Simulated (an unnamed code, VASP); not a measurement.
# Mg3CdS2 in VASP and in the unnamed code

```xyz
6
Lattice="3.3778 0.0000 0.0000 0.0000 3.3778 0.0000 0.0000 0.0000 10.2269" Properties=species:S:1:pos:R:3 pbc="T T T"
Mg    0.0000    0.0000    8.5811
Mg    0.0000    0.0000    1.6458
Mg    0.0000    0.0000    5.1134
Cd    1.6889    1.6889    0.0000
S     1.6889    1.6889    3.3219
S     1.6889    1.6889    6.9049
```

Change from the starting cell: species swapped into the Li3Tl2Cd type (P4/mmm, No. 123).

Alike in both runs: task relaxation of cell and atoms; functional PBE; k mesh 5 × 5 × 2; occupations gaussian, width 0.2 eV; no spin polarisation.

|  | VASP | unnamed code |
| --- | --- | --- |
| version | VASP 6.6.1 | unnamed code |
| potentials or method | VASP PAW PBE potentials, release 64 (Mg_sv, Cd_sv_GW, S), cutoff 600 eV | scalar-relativistic, plane waves, PAW |
| valence electrons in the cell | 62 | 62 |

|  | VASP | unnamed code | unnamed code less VASP |
| --- | --- | --- | --- |
| gap on the k mesh at the Fermi level, each at its own relaxed structure (eV) | none | none | - |
| relaxed volume (Å³/atom) | 18.99 | 18.71 | -0.282 |
| relaxed cell length with the largest relative difference (Å) | 10.409 | 10.025 | -0.3837 |

A gap of «none» marks a metal or a gap that the smearing closes.

The k mesh is coarse, so the values compare programs but aren't converged. Noted on VASP's run: the cutoff is short for stress, so the pressure is rough.

A closer look at the VASP input:

A setting needs another look in the VASP run above. ENCUT = 600 eV leaves little margin over the default cutoff (ENMAX) of the Mg_sv potential. An incomplete basis shows most in the stress, where it acts as a false pressure (Pulay stress), and so also in a relaxed cell. The usual choice for stresses is about 1.3 times the largest ENMAX.

The run was repeated with this line in the INCAR, and nothing else changed:

```
ENCUT = 650
```

|  | first run | second run |
| --- | --- | --- |
| relaxed volume per atom (Å³) | 18.99 | 19.05 |
| relaxed length of the third cell vector (Å) | 10.409 | 10.440 |

Here the values hardly move, which could only be known by checking.

Both runs used VASP 6.6.1, the later one in a build with local bug fixes that don't change this comparison.

Launch commands:

- VASP: `mpirun -np 1 vasp_std > vasp.out`
- unnamed code: `dft run input.yaml --threads 1 --pin off --max-ram 2560MiB --backend cpu --events-out ev --progress --plain --runs-dir out`
